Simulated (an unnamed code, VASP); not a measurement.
# BAs: VASP beside the unnamed code, part 2 of 2

Wanted: the spread between two codes on one cell, functional and k mesh.

VASP 6.6.1 and the unnamed code.

So far: Set-up; VASP: G0W0 gap, PBE.

**3. The unnamed code: G0W0 gap, PBE**

Level of this step: the unnamed code beside VASP: G0W0 on Kohn-Sham DFT, plane waves, PBE, G0W0 (unnamed code).

The unnamed code runs on its default PAW (the set named soft_2) files.

The same cell, functional and mesh now go to the unnamed code, which takes its cutoff from its data sets.

input.yaml reads:

```yaml
crystal:
  lattice:
    - [0.0, 2.3885, 2.3885]
    - [2.3885, 0.0, 2.3885]
    - [2.3885, 2.3885, 0.0]
  atoms:
    - { symbol: B, position: [0.0, 0.0, 0.0] }
    - { symbol: As, position: [0.25, 0.25, 0.25] }
hamiltonian:
  xc: pbe
  pseudopotentials: { kind: paw }
kpoints:
  mp_grid: { grid: [6, 6, 6] }
scf:
  occupations: { method: fixed }
gw:
  n_empty_bands: 84
  ecut_chi: 120.0
  qp_bands: [v2, c2]
  qp_kpoints: band_edges
  screening: { model: contour_deformation }
```

On the command line:

```console
$ dft run input.yaml --threads 4 --pin off --max-ram 9216MiB --backend cpu --events-out ev --progress --plain --runs-dir out
```

Numbers of over 12 decimals in the logs are rounded to 6 here.

The program printed:

```text
Engine: dft, aarch64-unknown-linux-gnu
Pseudopotentials: kind: paw
Pseudopotential: B, paw, valence charge 3, recommended cutoff 420 eV (normal), B.paw
Pseudopotential: As, paw, valence charge 15, recommended cutoff 420 eV (normal), As.paw
Functional definition: PBE
  parameter kappa = 0.804
  parameter beta = 0.066725
  exchange = pbe_x(kappa = kappa, mu = beta*pi^2/3)
  correlation = pbe_c(beta = beta)
Crystal: 2 atoms, lattice volume = 27.252 Å³
Basis set: ecut = 420 eV, 531 PW (Γ)
Bands: 13, of which v1, the nominal top of the filled ones, is band 9 counted from 1 (8 counted from 0)
Symmetry: 24 space group operations
Space group: F-43m (ITA 216), of the structure as read, at distance tolerance 3.0e-5 Å
k-points: 16 of 216 (time reversal used)
Non-local potential: B, projectors of the file, l = 0: 2, l = 1: 2, l = 2: 1
Non-local potential: As, projectors of the file, l = 0: 2, l = 1: 2, l = 2: 3, l = 3: 1
PAW form: soft (Blöchl's): semilocal exchange-correlation on the pseudo side does not see the compensation charge
PAW one-centre angular grid: B, 110 points (default); XC on 64 Gauss nodes
PAW one-centre angular grid: As, 590 points (default); XC on 64 Gauss nodes
Initial density: superposition of atomic densities (neutral atoms: chi_scale 0, normalization atom), corrected by the library's trained network
Initial wavefunctions: pseudopotential atomic-orbital guess
Functional: x = pbe(κ = 0.804, μ = 0.219515), c = pbe(β = 0.066725)
SCF iter   1: F=—  HF=-5012.081547 eV  |F-HF|=—  |Δ(HF+E_count)|=         —  Δρ=8.79e-4  dr2=1.44e-4  ethr=1.77e-3  ⟨swp⟩=4.2  Hψ=1032  notcnv=0  defer=22
preconditioner: auto → none  [insulator: Δε(μ)=1.284 eV  Ē_g=12.417 eV  n_scr=8 (ndim 8)  ℏωp=20.1 eV  f_vac=0.001  ε∞_Penn≈3.6]
SCF iter   2: F=—  HF=-5012.081538 eV  |F-HF|=—  |Δ(HF+E_count)|=   9.62e-6  Δρ=4.63e-4  dr2=3.62e-5  ethr=8.01e-7  ⟨swp⟩=2.6  Hψ=482  notcnv=0  defer=26
SCF iter   3: F=—  HF=-5012.081571 eV  |F-HF|=—  |Δ(HF+E_count)|=   3.37e-5  Δρ=2.10e-4  dr2=6.67e-6  ethr=2.01e-7  ⟨swp⟩=2.0  Hψ=349  notcnv=0  defer=8
SCF iter   4: F=—  HF=-5012.081585 eV  |F-HF|=—  |Δ(HF+E_count)|=   1.32e-5  Δρ=3.97e-5  dr2=4.25e-7  ethr=3.71e-8  ⟨swp⟩=2.0  Hψ=271  notcnv=0  defer=32
iter 5 did not close the SCF: its close was put off for the readings that it lacked (scf_convergence_deferred on its scf_iter line)
SCF iter   5: F=-5012.081585 eV  HF=-5012.081585 eV  |F-HF|=1.08e-8  |Δ(HF+E_count)|=   4.48e-8  Δρ=7.51e-6  dr2=1.16e-8  ethr=2.36e-9  ⟨swp⟩=2.0  Hψ=352  notcnv=0  defer=30
SCF iter   6: F=-5012.081585 eV  HF=-5012.081585 eV  |F-HF|=2.69e-9  |Δ(HF+E_count)|=   1.71e-8  Δρ=3.25e-6  dr2=3.34e-9  ethr=6.42e-11  ⟨swp⟩=3.3  Hψ=868  notcnv=0
SCF 1 converged in 6 iterations: F = -5012.081585 eV  dr2 = 3.34e-9
  greatest PAW one-centre occupation: 0.999 electrons in one spin orbital (limit 2), on the As atom at site 1 (counted from 0), in its partial waves of l = 2
NSCF: frozen V_eff on 16 k-points
G₀W₀ screening: q 1/16
G₀W₀ screening: q 2/16 (q-point 6)
G₀W₀ screening: q 3/16 (q-point 7)
G₀W₀ screening: q 4/16 (q-point 8)
G₀W₀ screening: q 5/16 (q-point 11)
G₀W₀ screening: q 6/16 (q-point 14)
G₀W₀ screening: q 7/16 (q-point 15)
G₀W₀ screening: q 8/16 (q-point 9)
G₀W₀ screening: q 9/16 (q-point 12)
G₀W₀ screening: q 10/16 (q-point 16)
G₀W₀ screening: q 11/16 (q-point 2)
G₀W₀ screening: q 12/16 (q-point 3)
G₀W₀ screening: q 13/16 (q-point 5)
G₀W₀ screening: q 14/16 (q-point 10)
G₀W₀ screening: q 15/16 (q-point 4)
G₀W₀ screening: q 16/16 (q-point 13)
G₀W₀ self-energy: k 1/7
G₀W₀ self-energy: k 2/7
G₀W₀ self-energy: k 3/7
G₀W₀ self-energy: k 4/7
G₀W₀ self-energy: k 5/7
G₀W₀ self-energy: k 6/7
G₀W₀ self-energy: k 7/7
NSCF: frozen V_eff on 1 k-points
NSCF: frozen V_eff on 1 k-points
SCF converged after 6 iterations
Free energy (F): -5012.081585 eV
Harris-Foulkes:  -5012.081585 eV  (|F-HF|=2.69e-9)
Internal energy: -5012.081585 eV  (E = F + TS)
E sigma→0 (E₀):  -5012.081585 eV
Fermi energy:    11.131860 eV
--- Per-component energies (eV) ---
  E_band       = -210.158012
  E_kinetic    = 152.187547
  E_local      = -1694.072720  (includes V_loc(G=0)·N_el)
  E_nonlocal   = -657.821041
  E_hartree    = 940.154372
  E_xc         = -111.434964
  E_vxc        = -117.669019  (∫ρ·V_xc dr)
  E_paw        = -1915.319788  (= ΣΔE_a)
  E_vpaw       = 226.906686  (= ΣTr[D̂ρ^β])
  E_aug_tail   = 0.000007  (compensation charges beyond the density's cutoff)
  E_ewald      = -1725.774997
  E_smearing   = -0.000000  (= −TS)
  E_closure    = 0.000000  (closes the sum)
  Σ components = -5012.081585   (vs F -5012.081585, Δ=0.00e0)
--- Band table (eV; the first three rows and the last of 16) ---
  k-point 0: bands = [... 5 lower, -4.2734, 11.1319, 11.1319, 11.1319, 14.4103, 14.4103, 14.4103, 15.8058]
  k-point 1: bands = [... 5 lower, -3.8203, 8.1749, 10.4507, 10.4507, 14.4318, 15.2984, 15.2984, 17.7796]
  k-point 2: bands = [... 5 lower, -2.5541, 4.3959, 9.6171, 9.6171, 13.9926, 15.9691, 15.9691, 19.8275]
  k-point 15: bands = [... 5 lower, 0.0262, 2.9360, 5.9840, 6.1810, 14.9163, 15.1259, 19.8006, 20.0341]
--- G₀W₀: contour deformation, 7 samples at zero and on the imaginary axis and 1 off it, 216 q-points, 84 empty bands' worth ---
  eigenvalues of the whole cell's RPA ε∞ on this k-mesh (on a slab, of 1 + 4πα/V) = 10.6044, 10.6044, 10.6044; static W/v taken at q = 0 is 0.094301
  bands read: the sum over 93 bands ends inside a degenerate multiplet in 1 slot, whose members it reads at an even weight; the widest, k=2: bands 93 to 94 (counted from 1) at 1/2 each
  gw.qp_kpoints: band_edges: 7 of 16 stored k-points solved, in 1 pass; an edge of the gap read off the rows below is read off those points alone
    valence top: of the k-points left out ik 8 came nearest to being solved in a further pass, in band 9 (counted from 1, as in the quasiparticle table): it holds the edge there only if its correction is more favourable than any solved in that band by at least 0.890 eV; those differ by 0.206 eV
    conduction bottom: of the k-points left out ik 10 came nearest to being solved in a further pass, in band 10 (counted from 1, as in the quasiparticle table): it holds the edge there only if its correction is more favourable than any solved in that band by at least 0.475 eV; those differ by 0.322 eV
    ik  band        ε_KS         Σx   Σc(E_QP)       V_xc       Z   E_QP_lin       E_QP  E_QP is
     0     8     11.1319   -16.4505     0.9436   -15.0505  0.7943    10.6743    10.6755  root
     0     9     11.1319   -16.4505     0.9436   -15.0505  0.7943    10.6743    10.6755  root
     0    10     14.4103    -9.1505    -4.3225   -13.8090  0.7941    14.7473    14.7463  root
     0    11     14.4103    -9.1505    -4.3225   -13.8090  0.7941    14.7473    14.7463  root
     1     8     10.4507   -16.3794     1.1317   -14.7644  0.7919     9.9660     9.9675  root
     1     9     10.4507   -16.3794     1.1317   -14.7644  0.7919     9.9660     9.9675  root
     1    10     14.4318    -9.5952    -4.5522   -14.5206  0.7898    14.8064    14.8051  root
     1    11     15.2984    -9.0526    -4.6176   -14.0341  0.7868    15.6637    15.6623  root
     2     8      9.6171   -16.6288     1.5054   -14.5845  0.7871     9.0759     9.0782  root
     2     9      9.6171   -16.6288     1.5054   -14.5845  0.7871     9.0759     9.0782  root
     2    10     13.9926    -9.9107    -4.5100   -14.7657  0.7911    14.3385    14.3375  root
     2    11     15.9691    -8.2785    -4.8919   -13.5230  0.7835    16.3231    16.3217  root
     3     8      9.3116   -16.7561     1.6520   -14.5437  0.7851     8.7485     8.7513  root
     3     9      9.3116   -16.7561     1.6520   -14.5437  0.7851     8.7485     8.7513  root
     3    10     13.8206   -10.0479    -4.4824   -14.8660  0.7917    14.1573    14.1564  root
     3    11     15.9236    -7.9223    -4.8640   -13.1086  0.7864    16.2469    16.2458  root
     4     8      9.4219   -16.3046     1.4695   -14.2971  0.7868     8.8815     8.8839  root
     4     9      9.4219   -16.3046     1.4695   -14.2971  0.7868     8.8815     8.8839  root
     4    10     13.3812    -8.6201    -4.1218   -12.9954  0.7991    13.6352    13.6347  root
     4    11     16.7726    -8.6378    -5.5041   -14.5335  0.7646    17.1662    17.1642  root
     9     8      7.6777   -16.7027     2.2198   -13.8465  0.7719     7.0363     7.0412  root
     9     9      7.6777   -16.7027     2.2198   -13.8465  0.7719     7.0363     7.0412  root
     9    10     12.4124    -8.3082    -3.9508   -12.3954  0.8043    12.5490    12.5488  root
     9    11     14.2701    -7.1577    -4.5617   -11.8727  0.8003    14.4235    14.4233  root
    12     8      7.0555   -16.8511     2.4842   -13.7043  0.7652     6.3868     6.3930  root
    12     9      7.0555   -16.8511     2.4842   -13.7043  0.7652     6.3868     6.3930  root
    12    10     12.5682    -7.9415    -4.0406   -12.0336  0.8042    12.6197    12.6197  root
    12    11     12.5786    -7.6522    -4.1380   -11.9417  0.8086    12.7303    12.7301  root
```

Run time: 12 s. Hardware: 4 threads of Arm Neoverse V2, shared host; peak memory 0.35 GiB; 41 s of CPU time.

**4. Differences**

Known differences besides the potentials themselves: the two programs' PAW sets differ in cores and partial waves; the data sets hold 18 valence electrons in the unnamed code (default PAW (the set named soft_2) files) and 8 in VASP; the cutoff is 420 eV in the unnamed code and 340 eV in VASP; VASP leaves aspherical gradient terms in its spheres out (LASPH is not set), the unnamed code keeps them; the unnamed code integrates over frequency by contour deformation, VASP on a grid of NOMEGA points. Total energies have different zeros and are not compared.

Compared:

```
                 quantity  unnamed  VASP  difference
G0W0 gap on the mesh (eV)    1.87  1.83       +0.05
    PBE gap under it (eV)    1.28  1.26       +0.02
```

**5. What came out**

```
difference in G0W0 gap on the mesh (G0W0 gap, PBE) : 0.045 eV
```

What this shows: The difference in G0W0 gap on the mesh is 0.045 eV (G0W0 gap, PBE), within the 0.15 eV picked in this series as the mark of a large difference. How closely two codes agree says nothing of how well the functional describes the real material.

[Lines on the potential files, build, host, timing and source positions are cut from VASP's logs without a mark.]

[Logs are printed without paths, hosts, clocks, repeated set-up lines and the standing remarks that a program may print on its own settings, such as how far it seeks lower states.]

[Hosts, paths, dates, database ids (printed as entryN), source tags and the programs' standing remarks are cut or masked in the printed files.]
